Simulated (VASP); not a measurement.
Runs of VASP 6.6.1 on SbW2. Symmetry: Fm-3m, No. 225, cubic system. Conventional cell: a = 6.266 Å, b = 6.266 Å, c = 6.266 Å, α = 90.00°, β = 90.00°, γ = 90.00°. Around Sb (site symmetry m-3m) lie 8 W at 2.71 Å. W (site symmetry -43m) is surrounded by 4 Sb at 2.71 Å. The cell comes from a database or a generator and needn't be the stable form of this composition.

```csv
task,level,potentials or basis,spin,U,cell,k mesh,cutoff (eV),smearing,series set,potentials,gap on the mesh (eV),pressure (GPa),V0 (Å³/atom)
relaxation of cell and atoms,AM05,"VASP PAW PBE potentials, recommended",off,-,relaxed,7 × 7 × 7,600,fermi-dirac 0.05 eV,xc,"Sb Sb, W W_sv",metal,-0.1,(b)
relaxation of cell and atoms,revPBE,"VASP PAW PBE potentials, recommended",off,-,relaxed,7 × 7 × 7,600,fermi-dirac 0.05 eV,xc,"Sb Sb, W W_sv",metal,0.0,20.74
relaxation of cell and atoms,PBE,"VASP PAW PBE potentials, recommended",off,-,relaxed,7 × 7 × 7,600,fermi-dirac 0.05 eV,xc,"Sb Sb, W W_sv",metal,0.1,20.53
relaxation of cell and atoms,LDA,"VASP PAW LDA potentials, recommended",off,-,relaxed,7 × 7 × 7,600,fermi-dirac 0.05 eV,xc,"Sb Sb, W W_sv",metal,0.0,19.58
electric field gradients,r2SCAN,"VASP PAW PBE potentials, recommended",off,-,as given,7 × 7 × 7,520,fermi-dirac 0.02 eV,-,"Sb Sb, W W_sv",metal,-2.7,-
single point,PBE,"VASP PAW PBE potentials, recommended",off,-,as given,7 × 7 × 7,520,fermi-dirac 0.05 eV,-,"Sb Sb, W W_sv",metal,0.2,-
single point,PBE,"VASP PAW PBE potentials, recommended",off,-,as given,7 × 7 × 7,520,tetrahedron 0.05 eV,-,"Sb Sb, W W_sv",metal,0.2,-
relaxation of cell and atoms,PW91,"VASP PAW PBE potentials, recommended",off,-,relaxed,7 × 7 × 7,600,fermi-dirac 0.05 eV,xc,"Sb Sb, W W_sv",metal,0.0,(a)
band structure,r2SCAN+D4+U,"VASP PAW PBE potentials, recommended","SOC, no magnetisation",W d U = 3 eV,as given,5 × 5 × 5,520,methfessel-paxton 0.1 eV,-,"Sb Sb, W W_sv",-,0.2,-
```

**Question.** Estimate the missing entries.

**Answer.** (a) 20.63; (b) 19.81.

Caveats: the potentials were made for another functional, which shifts forces and pressure (some runs).

A k mesh can miss the band edges, and rows without SOC leave out spin-orbit coupling on Sb, W.

Time and hardware: 9 timed runs behind this (inputs of 3 atoms) took 15 s to 19 min of wall time each (median 46 s), on one MPI rank of Intel Xeon 6975P-C (Granite Rapids). For example: PBE single point (2 runs), 15 s each; PBE cell relaxation, 33 s; revPBE cell relaxation, 43 s; LDA cell relaxation, 56 s; AM05 cell relaxation, 58 s; r2SCAN+D4+U band structure with spin-orbit coupling, 19 min. Launch command of the longest: `mpirun -np 1 vasp_ncl > vasp.out`. This isn't a like-for-like benchmark. The hosts were shared with other jobs.

Refining the calculation:

The output of some of the VASP runs behind these results holds a warning:

```
Your highest band is occupied at some k-points! Unless you are
performing a calculation for an insulator or semiconductor, without
unoccupied bands, you have included TOO FEW BANDS!! Please increase
the parameter NBANDS in file INCAR to ensure that the highest band
is unoccupied at all k-points. It is always recommended to include
a few unoccupied bands to accelerate the convergence of
molecular-dynamics runs (even for insulators or semiconductors),
since the presence of unoccupied bands improves wavefunction
prediction and helps to suppress 'band-crossings'.
```

With so few bands the highest one wasn't always empty. A run without an empty band can't tell whether further states should be occupied, and if they should, its results are off.

Each run in the table below was done again with the change shown and all else as before. The warning no longer appears. No other runs are compared here.

| run | change | quantity | first run | second run |
| --- | --- | --- | --- | --- |
| SbW2, AM05, 7×7×7 mesh | NBANDS default → 28 | relaxed volume per atom (Å³) | 19.81 | 19.80 |
| SbW2, LDA, 7×7×7 mesh | NBANDS default → 28 | relaxed volume per atom (Å³) | 19.58 | 19.59 |
| SbW2, r2SCAN, 7×7×7 mesh | NBANDS default → 28 | pressure (GPa) | -2.73 | -2.73 |
| SbW2, PBE, 7×7×7 mesh | NBANDS default → 28 | relaxed volume per atom (Å³) | 20.53 | 20.53 |
| SbW2, revPBE, 7×7×7 mesh | NBANDS default → 28 | relaxed volume per atom (Å³) | 20.74 | 20.74 |
| SbW2, PW91, 7×7×7 mesh | NBANDS default → 28 | relaxed volume per atom (Å³) | 20.63 | 20.63 |

The values in the table hardly move, which could only be known by checking.

All runs used VASP 6.6.1, the later ones in a build with local bug fixes. The second runs took 46 s to 173 s each on one core of an Intel Xeon, on a shared host.
